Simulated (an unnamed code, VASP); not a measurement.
# Cross-check of TiO2 between VASP and the unnamed code, part 3 of 3

Wanted: the spread between two codes on one cell, functional and k mesh. The cell is taken from a series of runs on this material, whose earlier steps may have relaxed, scaled, displaced or heated it; both programs get it as it stands.

VASP 6.6.1 and the unnamed code.

So far: VASP: zone-centre phonons, PBE, pair 1; the unnamed code: zone-centre phonons, PBE, pair 1; Differences; the unnamed code: zone-centre phonons, PBE, pair 2; VASP: zone-centre phonons, PBE, pair 2; Comparison.

## 8. VASP: zone-centre phonons, PBE, pair 3

Level of this step: PBE, no spin polarisation; plane waves and PAW (Ti_sv, O) (VASP).

Second derivatives magnify differences that forces hide, and they need a tight electronic threshold.

Contents of INCAR:

```
SYSTEM = TiO2
PREC = Accurate
ENCUT = 600
EDIFF = 1E-08
NELM = 120
ISMEAR = 0
SIGMA = 0.01
LREAL = .FALSE.
ALGO = Normal
GGA = PE
NBANDS = 18
LASPH = .TRUE.
LORBIT = 11
LWAVE = .FALSE.
LCHARG = .FALSE.
ISIF = 2
LDIPOL = .TRUE.
IDIPOL = 3
DIPOL = 0.5 0.5 0.348
LVHAR = .TRUE.
IBRION = 8
GGA_COMPAT = .FALSE.
EFERMI = MIDGAP
NELMDL = -8
KPAR = 2
```

Contents of POSCAR:

```
TiO2
1.0
    2.8816503617      0.0000000000      0.0000000000
   -1.4408251808      2.5205382422      0.0000000000
    0.0000000000      0.0000000000     28.7000000000
Ti O
1 2
Direct
    0.3332228789      0.6664457577      0.3484320557
    0.6667218940      0.3334437878      0.3876168827
    0.6667218940      0.3334437878      0.3092472287
```

Contents of KPOINTS:

```
Automatic mesh
0
Gamma
12 12 1
0 0 0
```

Potentials, in the order of the species: Ti_sv and O (PBE family, release 64).

Launch:

```console
mpirun -np 2 vasp_std
```

Numbers of over 12 decimals in the logs are rounded to 6 here.

The program printed:

```text
[... set-up lines as in an earlier step ...]
 entering main loop
       N       E                     dE             d eps       ncg     rms          rms(c)
DAV:   1     0.238887761042E+03    0.23889E+03   -0.12489E+04  1892   0.119E+03
DAV:   2     0.401804715441E+01   -0.23487E+03   -0.22713E+03  2156   0.303E+02
DAV:   3    -0.319419453405E+02   -0.35960E+02   -0.35812E+02  2366   0.123E+02
DAV:   4    -0.333579536999E+02   -0.14160E+01   -0.14139E+01  2226   0.236E+01
[...]
DAV:  29    -0.251409190020E+02   -0.38649E-07   -0.13459E-09  1030   0.290E-04    0.109E-04
DAV:  30    -0.251409190396E+02   -0.37609E-07   -0.15058E-09  1006   0.387E-04    0.297E-05
DAV:  31    -0.251409190457E+02   -0.61600E-08   -0.21704E-11  1006   0.122E-04
   1 F= -.25140919E+02 E0= -.25140919E+02  d E =0.000000E+00
 Linear response reoptimize wavefunctions to high precision
DAV:   1    -0.251409190490E+02   -0.32378E-08    0.14422E-10  1058   0.668E-05
DAV:   2    -0.251409190489E+02    0.67303E-10    0.20350E-10   990   0.295E-05
 Linear response DOF=           6
 Linear response progress:
[...]
RMM:  15    -0.357892165184E+00    0.79974E-08    0.15688E-07  3860   0.267E-04    0.646E-06
RMM:  16    -0.357892143177E+00    0.22007E-07   -0.14141E-07  3966   0.154E-04    0.296E-06
RMM:  17    -0.357892140977E+00    0.22000E-08    0.48798E-08  3981   0.861E-05    0.420E-06
 first order change of Fermi-energy  -0.50628E+00
 force on displaced ion       2 direction 2 :  -0.000  -0.061   0.172
 Linear response progress:
  Degree of freedom:   6/  6
       N       E                     dE             d eps       ncg     rms          rms(c)
RMM:   1    -0.448773222566E+00   -0.44877E+00   -0.40344E-02  3434   0.499E+00
RMM:   2    -0.397262564110E+00    0.51511E-01   -0.24152E-02  2991   0.113E+00    0.440E-01
RMM:   3    -0.399707677987E+00   -0.24451E-02   -0.15740E-02  2912   0.740E-01    0.483E-01
RMM:   4    -0.395923501644E+00    0.37842E-02   -0.51744E-03  2944   0.459E-01    0.121E-01
[...]
RMM:  23    -0.397099268264E+00   -0.13395E-07    0.66261E-08  3753   0.209E-05    0.655E-07
RMM:  24    -0.397099309633E+00   -0.41369E-07   -0.14842E-08  3360   0.152E-05    0.496E-07
RMM:  25    -0.397099318064E+00   -0.84313E-08   -0.74090E-09  3613   0.904E-06    0.339E-07
 first order change of Fermi-energy  -0.20646E+01
 force on displaced ion       2 direction 3 :   0.000   0.273 -12.319
 Linear response finished
```

From OUTCAR (step 8):

```text
  Total       -0.1928759     -0.6248387      0.0711655     -0.0000000      0.0000000      0.0000000
  in kB       -1.4824225     -4.8024408      0.5469704     -0.0000000      0.0000000      0.0000000
  external PRESSURE =      -1.9126310 kB  Pullay stress =       0.0000000 kB

 POSITION                                       TOTAL-FORCE (eV/Angst)
 -----------------------------------------------------------------------------------
      0.00000      1.67980     10.00000         0.000000      0.004443      0.000000
      1.44083      0.84046     11.12460        -0.000000     -0.002221      0.067739
      1.44083      0.84046      8.87540        -0.000000     -0.002221     -0.067739
 -----------------------------------------------------------------------------------
    total drift:                               -0.000000      0.000056      0.000048

[... 1 part as in an earlier step ...]

[... 1 further part left out ...]
```

## 9. The unnamed code: zone-centre phonons, PBE, pair 3

The same cell, functional and mesh now go to the unnamed code, which takes its cutoff from its data sets.

The cell is taken from a series of runs on this material, whose earlier steps may have relaxed, scaled, displaced or heated it; both programs get it as it stands.

Contents of input.yaml:

```yaml
crystal:
  lattice:
    - [2.8816503617, 0.0, 0.0]
    - [-1.4408251808, 2.5205382422, 0.0]
    - [0.0, 0.0, 28.7]
  atoms:
    - { symbol: Ti, position: [0.3332228789, 0.6664457577, 0.3484320557] }
    - { symbol: O, position: [0.6667218939, 0.3334437878, 0.3876168827] }
    - { symbol: O, position: [0.6667218939, 0.3334437878, 0.3092472287] }
  periodic: [true, true, false]
kpoints:
  mp_grid: { grid: [12, 12, 1] }
hamiltonian:
  xc: pbe
  pseudopotentials: { kind: paw, paw: { folder: soft_1 } }
scf:
  occupations: { method: fixed }
output:
  eigenvalues: true
phonons:
  method: dfpt
```

Launch:

```console
dft run input.yaml --threads 4 --pin off --max-ram 16384MiB --backend cpu --events-out ev --progress --plain --runs-dir out
```

The program printed:

```text
[...]
Crystal: 3 atoms, lattice volume = 208.457 Å³
Basis set: ecut = 420 eV, 4071 PW (Γ), exchange–correlation on 40×40×384 points (8 copies of the dense FFT grid, shifted against one another)
Bands: 16, of which v1, the nominal top of the filled ones, is band 12 counted from 1 (11 counted from 0)
Symmetry: 4 space group operations
[...]
k-point 2: bands = [... 8 lower, -11.0796, -10.6300, -10.4452, -8.5398, -6.1423, -4.4770, -4.4009, -4.1301]
  k-point 42: bands = [... 8 lower, -11.5198, -10.7512, -10.5243, -8.6965, -7.3253, -5.0296, -3.9744, -3.9232]
[...]
ASR residual: 2.194e-4 → 0.000e0 eV/Å²; symmetrization residual: 2.777e-6 eV/Å²
[...]
ASR residual per site (eV/Å²): 1.26e-4 1.62e-4 2.19e-4
  Γ frequencies (cm⁻¹): -311.16 -308.74 0.00 0.00 0.00 396.05 398.46 594.40 716.61
[...]
[key lines of the parts left out:]
SCF converged after 16 iterations
Free energy (F): -3636.964264 eV
Fermi energy:    -8.496973 eV
```

The job ended after 68 s (4 threads of Arm Neoverse N1, shared host; peak memory 0.85 GiB).

## 10. Differences

The two programs side by side:

| quantity | unnamed code | VASP | difference |
| --- | --- | --- | --- |
| frequency 3 of the sorted lists (cm⁻¹) | 0.0 | -307.1 | +307.1 |

That frequency is where the two lists differ most. Here are all the zone-centre modes by rising frequency (cm⁻¹; imaginary ones negative). Three are rigid translations and should lie at zero:

| program | modes |
| --- | --- |
| unnamed code | -311.2, -308.7, 0.0, 0.0, 0.0, 396.1, 398.5, 594.4, 716.6 |
| VASP | -395.7, -310.0, -307.1, -0.3, -0.1, 401.2, 403.9, 640.2, 717.6 |

Not compared: the zone-centre modes one by one (VASP has an acoustic mode far from zero). Where the cell holds vacuum, a pressure given here is an average over it and none of the material.

## 11. Summary of results

```
difference in frequency 3 of the sorted lists (zone-centre phonons, PBE, pair 1) : 299 cm⁻¹
difference in frequency 3 of the sorted lists (zone-centre phonons, PBE, pair 2) : 307 cm⁻¹
difference in frequency 3 of the sorted lists (zone-centre phonons, PBE, pair 3) : 307 cm⁻¹
```

What this shows: The difference in frequency 3 of the sorted lists is 299 cm⁻¹ (zone-centre phonons, PBE, pair 1). What causes the difference of the zone-centre phonons, PBE, pair 1 pair stays open here. What causes the difference of the zone-centre phonons, PBE, pair 2 pair stays open here. What causes the difference of the zone-centre phonons, PBE, pair 3 pair stays open here. How closely two codes agree says nothing of how well the functional describes the real material.

## Going back: the dipole correction in a response run

Step 2, named below, is in an earlier part.

The input of VASP's phonon run in step 8 combines linear response (IBRION = 8) with the dipole correction (LDIPOL). VASP doesn't warn of that, but in this version the combination can spoil the modes that move atoms along the normal. The modes show it: a free slab can be moved in any direction at no cost, so three of them must be zero, yet only two lie within 10 cm⁻¹ of zero.

The rerun leaves the dipole correction out. Changes to INCAR:

```diff
-LDIPOL = .TRUE.
-IDIPOL = 3
-DIPOL = 0.5 0.5 0.348
-LVHAR = .TRUE.
-KPAR = 2
+KPAR = 8
```

KPAR shares the k points among the ranks. The runs side by side:

| run | LDIPOL |
| --- | --- |
| first run | on |
| rerun | off |
| finite displacements | on |

The modes in cm⁻¹, with imaginary ones negative and each column sorted, so that a row need not be the same vibration throughout:

| no. | first run | rerun | finite displacements | unnamed code, unchanged |
| --- | --- | --- | --- | --- |
| 1 | -395.7 | -310.0 | -309.1 | -311.2 |
| 2 | -310.0 | -307.5 | -306.9 | -308.7 |
| 3 | -307.1 | -0.2 | -0.1 | 0.0 |
| 4 | -0.3 | -0.1 | -0.1 | 0.0 |
| 5 | -0.1 | -0.1 | 0.0 | 0.0 |
| 6 | 401.2 | 401.2 | 401.6 | 396.1 |
| 7 | 403.9 | 403.8 | 404.3 | 398.5 |
| 8 | 640.2 | 592.2 | 595.6 | 594.4 |
| 9 | 717.6 | 716.9 | 716.9 | 716.6 |

Finite displacements (IBRION = 6) are an independent check, and do work with the dipole correction. Row by row, the rerun and that check differ by at most 3.4 cm⁻¹. The first run was on 2 MPI ranks of Intel Xeon 6975P-C (Granite Rapids), shared host. The new runs used another build of VASP 6.6.1, on 8 MPI ranks of AMD EPYC (Zen 3) in a virtual machine, shared host.

Other runs of this study shared this setting, and were rerun too (modes are numbered from the lowest):

| run | quantity | first | rerun |
| --- | --- | --- | --- |
| PBE phonon run, first cell vector 2.882 Å (step 2) | mode 1 (cm⁻¹) | -394.5 | -299.4 |
|  | mode 3 (cm⁻¹) | -299.4 | -0.3 |
| PBE phonon run, first cell vector 2.910 Å | mode 1 (cm⁻¹) | -395.6 | -310.0 |
|  | mode 3 (cm⁻¹) | -307.4 | -0.1 |

Row by row, the first run and the rerun differ most at no. 1 (-395.7 against -310.0 cm⁻¹), no. 3 (-307.1 against -0.2 cm⁻¹) and no. 8 (640.2 against 592.2 cm⁻¹). Row by row, the rerun and the unnamed code differ by at most 5.4 cm⁻¹. The new values replace the first ones. The other numbers above are still those of the first settings.

[Lines on the potential files, build, host, timing and source positions are cut from VASP's logs without a mark.]

[Logs are printed without paths, hosts, clocks, repeated set-up lines and the standing remarks that a program may print on its own settings, such as how far it seeks lower states.]

[Hosts, paths, dates, database ids (printed as entryN), source tags and the programs' standing remarks are cut or masked in the printed files.]

[VASP runs that did not converge can be left out without a line of their own.]
